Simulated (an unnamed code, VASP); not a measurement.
# WS2 (Tungstenite) in two plane-wave programs

Wanted: the spread between two codes on one cell, functional and k mesh. The cell is taken from a series of runs on this material, whose earlier steps may have relaxed, scaled, displaced or heated it; both programs get it as it stands.

Program: the unnamed code. Level of theory: plane waves, with VASP 6.6.1 beside it; HSE06 form with 40 % exact exchange, screening 0.2078 1/A. Results are calculated unless marked as measured.

## (1) Starting point

It takes space group P6_3/mmc (No. 194, hexagonal). The conventional cell has a = 3.180 Å, b = 3.180 Å, c = 12.500 Å, α = 90.00°, β = 90.00°, γ = 120.00°. W has 6 S at 2.41 Å nearest. Nearest to S lie 3 W at 2.41 Å. Farther neighbours and most contacts between anions are not listed.

## (2) VASP: G0W0 gap, HSE06 form with 40 % exact exchange, screening 0.2078 1/A

Quasiparticle shifts depend on high empty states and on the cores, so they are the hardest test of two PAW sets.

Lines of VASP's logs that name or quote its potential files are left out.

The run reads the wave functions of an earlier VASP run, which isn't shown here.

Input file INCAR:

```
SYSTEM = WS2
PREC = Accurate
ENCUT = 340
ISMEAR = 0
SIGMA = 0.01
LREAL = .FALSE.
LHFCALC = .TRUE.
AEXX = 0.25
GGA = PE
HFSCREEN = 0.2
LASPH = .TRUE.
NBANDS = 488
PRECFOCK = Fast
ALGO = EVGW0
NELMGW = 1
ENCUTGW = 150
NOMEGA = 64
NBANDSGW = 40
LWAVE = .FALSE.
LCHARG = .FALSE.
```

Input file POSCAR:

```
WS2
1.0
    3.1800000000      0.0000000000      0.0000000000
   -1.5900000000      2.7539607840      0.0000000000
    0.0000000000      0.0000000000     12.5000000000
W S
2 4
Direct
    0.3333333333      0.6666666667      0.2500000000
    0.6666666667      0.3333333333      0.7500000000
    0.3333333333      0.6666666667      0.6250000000
    0.6666666667      0.3333333333      0.1250000000
    0.3333333333      0.6666666667      0.8750000000
    0.6666666667      0.3333333333      0.3750000000
```

Input file KPOINTS:

```
Automatic mesh
0
Gamma
6 6 2
0 0 0
```

The projector-augmented-wave data sets are W_sv_GW and S_GW (PBE family, release 64).

The run is started by

```bash
$ mpirun -np 8 vasp_std
```

Numbers of over 12 decimals in the logs are rounded to 6 here.

What it wrote:

```text
[banner, memory and clock lines left out]
running    8 mpi-ranks, on    1 nodes
 distrk:  each k-point on    8 cores,    1 groups
 distr:  one band on    1 cores,    8 groups

 POSCAR found type information on POSCAR W S
 POSCAR found :  2 types and       6 ions
|                                                                             |
|           W    W    AA    RRRRR   N    N  II  N    N   GGGG   !!!           |
|           W    W   A  A   R    R  NN   N  II  NN   N  G    G  !!!           |
|           W    W  A    A  R    R  N N  N  II  N N  N  G       !!!           |
|           W WW W  AAAAAA  RRRRR   N  N N  II  N  N N  G  GGG   !            |
|           WW  WW  A    A  R   R   N   NN  II  N   NN  G    G                |
|           W    W  A    A  R    R  N    N  II  N    N   GGGG   !!!           |
|                                                                             |
|     For optimal performance we recommend to set                             |
|       NCORE = 2 up to number-of-cores-per-socket                            |
|     NCORE specifies how many cores store one orbital (NPAR=cpu/NCORE).      |
|     This setting can greatly improve the performance of VASP for DFT.       |
|     The default, NCORE=1 might be grossly inefficient on modern             |
|     multi-core architectures or massively parallel machines. Do your [...]  |
|     Unfortunately you need to use the default for GW and RPA                |
|     calculations (for HF NCORE is supported but not extensively tested      |
|     yet).                                                                   |
|                                                                             |

|                                                                             |
|           W    W    AA    RRRRR   N    N  II  N    N   GGGG   !!!           |
|           W    W   A  A   R    R  NN   N  II  NN   N  G    G  !!!           |
|           W    W  A    A  R    R  N N  N  II  N N  N  G       !!!           |
|           W WW W  AAAAAA  RRRRR   N  N N  II  N  N N  G  GGG   !            |
|           WW  WW  A    A  R   R   N   NN  II  N   NN  G    G                |
|           W    W  A    A  R    R  N    N  II  N    N   GGGG   !!!           |
|                                                                             |
|     The default for ENCUTGWSOFT is different in this version of VASP.       |
|     please manually set ENCUTGWSOFT =150 in the INCAR file.                 |
|                                                                             |

 LDA part: xc-table for (Slater+PW92), standard interpolation
 found WAVECAR, reading the header
 POSCAR, INCAR and KPOINTS ok, starting setup
 FFT: planning ... GRIDC
 FFT: planning ... GRID_SOFT
 FFT: planning ... GRID
 reading WAVECAR
 the WAVECAR file was read successfully
 initial charge from wavefunction

 The Fermi energy was updated, please check that it is located mid-gap
 values below the HOMO (VB) or above the LUMO (CB) will cause erroneous energies
 E-fermi :   7.9255

 calculate exact exchange contribution
 the WAVEDER file was read successfully
|                                                                             |
|           W    W    AA    RRRRR   N    N  II  N    N   GGGG   !!!           |
|           W    W   A  A   R    R  NN   N  II  NN   N  G    G  !!!           |
|           W    W  A    A  R    R  N N  N  II  N N  N  G       !!!           |
|           W WW W  AAAAAA  RRRRR   N  N N  II  N  N N  G  GGG   !            |
|           WW  WW  A    A  R   R   N   NN  II  N   NN  G    G                |
|           W    W  A    A  R    R  N    N  II  N    N   GGGG   !!!           |
|                                                                             |
|     Automatic setting of frequency mesh for GW failed. Frequency mesh       |
|     properly not suitable for determining QP energies. Consider             |
|     increasing number of kpoints.                                           |
|                                                                             |

energies w=
    0.000    0.000    0.862    0.000    1.723    0.000    2.580    0.000
    3.431    0.000    4.275    0.000    5.110    0.000    5.937    0.000
    6.753    0.000    7.558    0.000    8.353    0.000    9.136    0.000
    9.909    0.000   10.671    0.000   11.424    0.000   12.168    0.000
   12.905    0.000   13.634    0.000   14.358    0.000   15.078    0.000
   15.794    0.000   16.509    0.000   17.224    0.000   17.941    0.000
   18.661    0.000   19.386    0.000   20.118    0.000   20.859    0.000
   21.611    0.000   22.376    0.000   23.158    0.000   23.958    0.000
   24.781    0.000   25.628    0.000   26.504    0.000   27.413    0.000
   28.360    0.000   29.349    0.000   30.387    0.000   31.480    0.000
   32.636    0.000   33.865    0.000   35.176    0.000   36.582    0.000
   38.097    0.000   39.739    0.000   41.528    0.000   43.490    0.000
   45.656    0.000   48.063    0.000   50.760    0.000   53.806    0.000
   57.281    0.000   61.284    0.000   65.952    0.000   71.467    0.000
   78.089    0.000   86.185    0.000   96.308    0.000  109.321    0.000
  126.650    0.000  150.835    0.000  186.887    0.000  246.249    0.000
 responsefunction array rank=     480
 LDA part: xc-table for (Slater+PW92), standard interpolation

 allocating   8 responsefunctions rank=   480
 shmem allocating  64 responsefunctions rank=   480
 response function shared by NCSHMEM nodes    1
 Doing            8  frequencies on each core in blocks of           64
NQ=   1    0.0000    0.0000    0.0000,
|.........|.........|.........|.........|.........|.........|.........|.........
 performed       2276000 updates of chi_q(r,r)
 total number of BLAS operations       3903.72 Gflops
NQ=   2    0.1667    0.0000    0.0000,
|.........|.........|.........|.........|.........|.........|.........|.........
 performed       6348000 updates of chi_q(r,r)
 total number of BLAS operations      10412.91 Gflops
NQ=   3    0.3333    0.0000    0.0000,
|.........|.........|.........|.........|.........|.........|.........|.........
 performed      10420000 updates of chi_q(r,r)
 total number of BLAS operations      17306.21 Gflops
NQ=   4    0.5000    0.0000    0.0000,
|.........|.........|.........|.........|.........|.........|.........|.........
 performed      13477000 updates of chi_q(r,r)
 total number of BLAS operations      22258.69 Gflops
NQ=   5    0.1667    0.1667    0.0000,
|.........|.........|.........|.........|.........|.........|.........|.........
 performed      17549000 updates of chi_q(r,r)
 total number of BLAS operations      28826.25 Gflops
NQ=   6    0.3333    0.1667    0.0000,
|.........|.........|.........|.........|.........|.........|.........|.........
 performed      22089000 updates of chi_q(r,r)
 total number of BLAS operations      36445.90 Gflops
NQ=   7    0.3333    0.3333    0.0000,
|.........|.........|.........|.........|.........|.........|.........|.........
 performed      24755000 updates of chi_q(r,r)
 total number of BLAS operations      41299.89 Gflops
NQ=   8    0.0000    0.0000    0.5000,
|.........|.........|.........|.........|.........|.........|.........|.........
 performed      27031000 updates of chi_q(r,r)
 total number of BLAS operations      45288.38 Gflops
NQ=   9    0.1667    0.0000    0.5000,
|.........|.........|.........|.........|.........|.........|.........|.........
 performed      31103000 updates of chi_q(r,r)
 total number of BLAS operations      51826.72 Gflops
NQ=  10    0.3333    0.0000    0.5000,
|.........|.........|.........|.........|.........|.........|.........|.........
 performed      35175000 updates of chi_q(r,r)
 total number of BLAS operations      58780.09 Gflops
NQ=  11    0.5000    0.0000    0.5000,
|.........|.........|.........|.........|.........|.........|.........|.........
 performed      38232000 updates of chi_q(r,r)
 total number of BLAS operations      63776.69 Gflops
NQ=  12    0.1667    0.1667    0.5000,
|.........|.........|.........|.........|.........|.........|.........|.........
 performed      42304000 updates of chi_q(r,r)
 total number of BLAS operations      70141.07 Gflops
NQ=  13    0.3333    0.1667    0.5000,
|.........|.........|.........|.........|.........|.........|.........|.........
 performed      46844000 updates of chi_q(r,r)
 total number of BLAS operations      77961.67 Gflops
NQ=  14    0.3333    0.3333    0.5000,
|.........|.........|.........|.........|.........|.........|.........|.........
 performed      49510000 updates of chi_q(r,r)
 total number of BLAS operations      82397.67 Gflops
 resolving degeneracies of screened two electron integrals

 calculate QP shifts <psi_nk| G(iteration)W_0 |psi_nk>: iteration 1
 entering main loop
```

Hardware: 8 MPI ranks of AMD EPYC 9R45 (Zen 5), shared host.

From OUTCAR (step 2):

```text
ion  position               nearest neighbor table
   1  0.333  0.667  0.250-   4 2.41   6 2.41   4 2.41   6 2.41   4 2.41   6 2.41
   2  0.667  0.333  0.750-   3 2.41   5 2.41   3 2.41   5 2.41   3 2.41   5 2.41
   3  0.333  0.667  0.625-   2 2.41   2 2.41   2 2.41
   4  0.667  0.333  0.125-   1 2.41   1 2.41   1 2.41
   5  0.333  0.667  0.875-   2 2.41   2 2.41   2 2.41
   6  0.667  0.333  0.375-   1 2.41   1 2.41   1 2.41

  LATTYP: Found a hexagonal cell.
 ALAT       =     3.1800000000
 C/A-ratio  =     3.9308176101

 Subroutine GETGRP returns: Found 24 space group operations
 (whereof 12 operations were pure point group operations)

The static configuration has the point symmetry D_3d.
 The point group associated with its full space group is D_6h.

 Found     14 irreducible k-points:

   k-points           NKPTS =     14   k-points in BZ     NKDIM =     72   number of bands    NBANDS=    488

   dimension x,y,z NGX =    20 NGY =   20 NGZ =   80
   dimension x,y,z NGXF=    40 NGYF=   40 NGZF=  160

   ENCUT  =  340.0 eV  24.99 Ry    5.00 a.u.   4.78  4.78 18.79*2*pi/ulx,y,z

   NELECT =      52.0000    total number of electrons

  energy-cutoff  :      340.00
  volume of cell :      109.47
      direct lattice vectors                 reciprocal lattice vectors
     3.180000000  0.000000000  0.000000000     0.314465409  0.181556688  0.000000000
    -1.590000000  2.753960784  0.000000000     0.000000000  0.363113377  0.000000000
     0.000000000  0.000000000 12.500000000     0.000000000  0.000000000  0.080000000

 k-points in reciprocal lattice and weights: Automatic mesh
   0.00000000  0.00000000  0.00000000       0.014
   0.16666667  0.00000000  0.00000000       0.083
   0.33333333  0.00000000  0.00000000       0.083
   0.50000000  0.00000000  0.00000000       0.042
   0.16666667  0.16666667  0.00000000       0.083
   0.33333333  0.16666667  0.00000000       0.167
   0.33333333  0.33333333  0.00000000       0.028
   0.00000000  0.00000000  0.50000000       0.014
   0.16666667  0.00000000  0.50000000       0.083
[...]
0.33333333  0.16666667  0.50000000       0.167
   0.33333333  0.33333333  0.50000000       0.028

 E-fermi :   7.9255

 QP shifts <psi_nk| G(iteration)W_0 |psi_nk>: iteration 1
 for sc-GW calculations column KS-energies equals QP-energies in previous step
 and V_xc(KS)=  KS-energies - (<T + V_ion + V_H > + <T+V_H+V_ion>^1  + <V_x>^1)
 k-point   1 :       0.0000    0.0000    0.0000
  band No.  KS-energies  QP-energies   sigma(KS)   V_xc(KS)     V^pw_x(r,r')   Z            occupation Imag(sigma)
    ...
     23       4.6060       4.5687     -15.7022     -15.6545     -17.1601       0.7838       2.0000       0.1890
     24       5.2497       5.1066     -14.5470     -14.3647     -16.4172       0.7853       2.0000       0.2108
     25       5.9436       5.8816     -14.4973     -14.4186     -15.3337       0.7873       2.0000       0.1514
     26       7.1261       7.0702     -15.5115     -15.4404     -15.9616       0.7865       2.0000       0.1027
     27      10.0870      10.2385     -14.2734     -14.4657     -10.1502       0.7877       0.0000      -0.2420
     28      10.0870      10.2385     -14.2734     -14.4657     -10.1502       0.7877       0.0000      -0.2420
     29      10.0962      10.2421     -14.2053     -14.3905     -10.0737       0.7880       0.0000      -0.2426
     30      10.0962      10.2421     -14.2053     -14.3905     -10.0737       0.7880       0.0000      -0.2426
    ...

 k-point   2 :       0.1667    0.0000    0.0000
  band No.  KS-energies  QP-energies   sigma(KS)   V_xc(KS)     V^pw_x(r,r')   Z            occupation Imag(sigma)
    ...
     23       4.4772       4.3643     -14.4434     -14.2995     -16.3474       0.7842       2.0000       0.2216
     24       5.3432       5.2121     -14.5737     -14.4067     -16.4149       0.7852       2.0000       0.2046
     25       5.8237       5.7983     -14.8484     -14.8161     -15.7943       0.7853       2.0000       0.1601
     26       6.2355       6.2002     -15.1514     -15.1065     -15.9433       0.7852       2.0000       0.1392
     27       9.3126       9.3864     -13.6633     -13.7568      -9.8416       0.7897       0.0000      -0.2223
     28       9.7553       9.8708     -14.3478     -14.4954     -10.4680       0.7831       0.0000      -0.2386
     29       9.9446      10.0831     -14.1128     -14.2873      -9.8865       0.7939       0.0000      -0.2420
     30       9.9698      10.0820     -14.5463     -14.6900     -10.5526       0.7806       0.0000      -0.2534
    ...

 k-point   3 :       0.3333    0.0000    0.0000
  band No.  KS-energies  QP-energies   sigma(KS)   V_xc(KS)     V^pw_x(r,r')   Z            occupation Imag(sigma)
    ...
     23       4.4946       4.3889     -14.5912     -14.4554     -16.6794       0.7780       2.0000       0.2428
     24       4.5677       4.5198     -15.0866     -15.0254     -16.9075       0.7833       2.0000       0.2170
     25       4.9443       4.9330     -14.4002     -14.3858     -15.6405       0.7864       2.0000       0.1998
     26       5.1929       5.1917     -14.6851     -14.6835     -15.8850       0.7858       2.0000       0.1893
     27       9.4206       9.5085     -13.9820     -14.0935      -9.9811       0.7877       0.0000      -0.2391
     28       9.6228       9.7699     -15.1206     -15.3092     -10.9776       0.7796       0.0000      -0.2528
     29       9.7706       9.9145     -15.2571     -15.4420     -11.0575       0.7782       0.0000      -0.2613
     30      10.1871      10.2948     -14.7238     -14.8617     -10.4908       0.7807       0.0000      -0.2803
    ...

 k-point   4 :       0.5000    0.0000    0.0000
  band No.  KS-energies  QP-energies   sigma(KS)   V_xc(KS)     V^pw_x(r,r')   Z            occupation Imag(sigma)
    ...
     23       4.8086       4.7121     -14.6906     -14.5677     -16.5164       0.7857       2.0000       0.2088
     24       4.9804       4.8887     -14.8356     -14.7192     -16.6033       0.7876       2.0000       0.2014
     25       5.2216       5.1496     -13.9782     -13.8874     -15.2916       0.7925       2.0000       0.1851
     26       5.4027       5.3586     -14.3593     -14.3034     -15.5847       0.7899       2.0000       0.1780
     27       9.9996      10.1562     -16.0607     -16.2633     -11.5512       0.7730       0.0000      -0.2917
     28      10.0425      10.1962     -16.0841     -16.2831     -11.5517       0.7722       0.0000      -0.2952
     29      10.3797      10.4685     -15.0945     -15.2088     -10.5958       0.7769       0.0000      -0.3130
     30      10.6131      10.7116     -15.7950     -15.9226     -11.1436       0.7723       0.0000      -0.3368
    ...

[... 4 further parts left out ...]
```

This run has no spin polarisation, so a moment on W, if there is one, isn't seen. The PAW data sets were made with PBE, which is usual practice but a small mismatch for other functionals.

## Correction: the share of exact exchange, and the frequency grid

The two programs did not start from the same functional. The comparison was meant to have 40 % exact exchange, as the headings say and as the unnamed code was given, but the INCAR of VASP's run of step 2 has AEXX = 0.25. That is a valid input, so VASP had no reason to object, and the first comparison says nothing about the programs. The ground state, the empty bands and the GW step all have to be run again with the right share.

The frequency grid needs mending too. The log has this warning:

```text
 -----------------------------------------------------------------------------
|                                                                             |
|           W    W    AA    RRRRR   N    N  II  N    N   GGGG   !!!           |
|           W    W   A  A   R    R  NN   N  II  NN   N  G    G  !!!           |
|           W    W  A    A  R    R  N N  N  II  N N  N  G       !!!           |
|           W WW W  AAAAAA  RRRRR   N  N N  II  N  N N  G  GGG   !            |
|           WW  WW  A    A  R   R   N   NN  II  N   NN  G    G                |
|           W    W  A    A  R    R  N    N  II  N    N   GGGG   !!!           |
|                                                                             |
|     Automatic setting of frequency mesh for GW failed. Frequency mesh       |
|     properly not suitable for determining QP energies. Consider             |
|     increasing number of kpoints.                                           |
|                                                                             |
 -----------------------------------------------------------------------------
```

The input set NOMEGA = 64 and nothing else about the grid, which reaches 246 eV with a spacing of 0.76 eV near 10 eV. Its first step, 0.86 eV, is too large beside a starting gap of 1.60 eV. The warning suggests more k points, but the grid itself can be refined on the same mesh. Unless CSHIFT is set, fewer frequencies also mean a wider broadening of the response, and a wide broadening shifts the quasiparticle levels.

The rerun takes more frequencies, sets the end of the grid's dense part (OMEGAMAX), and fixes CSHIFT so that grid and broadening can be tested one at a time. After a fresh ground state and empty bands, the GW step runs with these changes:

```diff
-AEXX = 0.25
+AEXX = 0.4
-HFSCREEN = 0.2
+HFSCREEN = 0.2078
-NOMEGA = 64
+NOMEGA = 384
+MAXMEM = 1400
+OMEGAMAX = 30
+CSHIFT = 0.2
```

MAXMEM only caps each rank's memory. Started by `mpirun -np 8 vasp_std`, it gives these band edges in OUTCAR:

```text
 k-point   1 :       0.0000    0.0000    0.0000
  band No.  KS-energies  QP-energies   sigma(KS)   V_xc(KS)     V^pw_x(r,r')   Z            occupation Imag(sigma)
    ...
     26       6.8982       6.9946     -15.4801     -15.6015     -16.0115       0.7943       2.0000       0.0039
    ...
 k-point   5 :       0.1667    0.1667    0.0000
  band No.  KS-energies  QP-energies   sigma(KS)   V_xc(KS)     V^pw_x(r,r')   Z            occupation Imag(sigma)
    ...
     27       8.8334       8.7680     -13.3783     -13.2970      -9.6633       0.8037       0.0000      -0.0393
```

All runs of the test:

| run | NOMEGA | OMEGAMAX (eV) | CSHIFT (eV) | spacing near 10 eV (eV) | grid warning | gap (eV) |
| --- | --- | --- | --- | --- | --- | --- |
| first run | 64 | default | default | 0.76 | yes | 1.745 |
| with AEXX mended | 64 | default | default | 0.80 | yes | 1.861 |
| test | 192 | 30 | 0.4 | 0.30 | no | 1.785 |
| test | 192 | 30 | 0.2 | 0.30 | no | 1.778 |
| rerun | 384 | 30 | 0.2 | 0.15 | no | 1.773 |

Doubling the grid from 192 to 384 points moves the gap by 5 meV, and the warning is gone. Halving the broadening from 0.4 to 0.2 eV moves it by 7 meV. That leaves about 0.02 eV of doubt from the frequency integration. The first run was on 8 MPI ranks of AMD EPYC 9R45 (Zen 5), shared host. The new runs used another build of VASP 6.6.1, on 8 MPI ranks of AMD EPYC (Zen 3) in a virtual machine, shared host.

The gap goes from 1.745 to 1.773 eV. The reruns keep the bands, response cutoff and k mesh of the first, so they say nothing about convergence in those.

(Continued in part 2 of 2.)

[Lines on the potential files, build, host, timing and source positions are cut from VASP's logs without a mark.]

[Logs are printed without paths, hosts, clocks, repeated set-up lines and the standing remarks that a program may print on its own settings, such as how far it seeks lower states.]

[Hosts, paths, dates, database ids (printed as entryN), source tags and the programs' standing remarks are cut or masked in the printed files.]

[VASP runs that did not converge can be left out without a line of their own.]
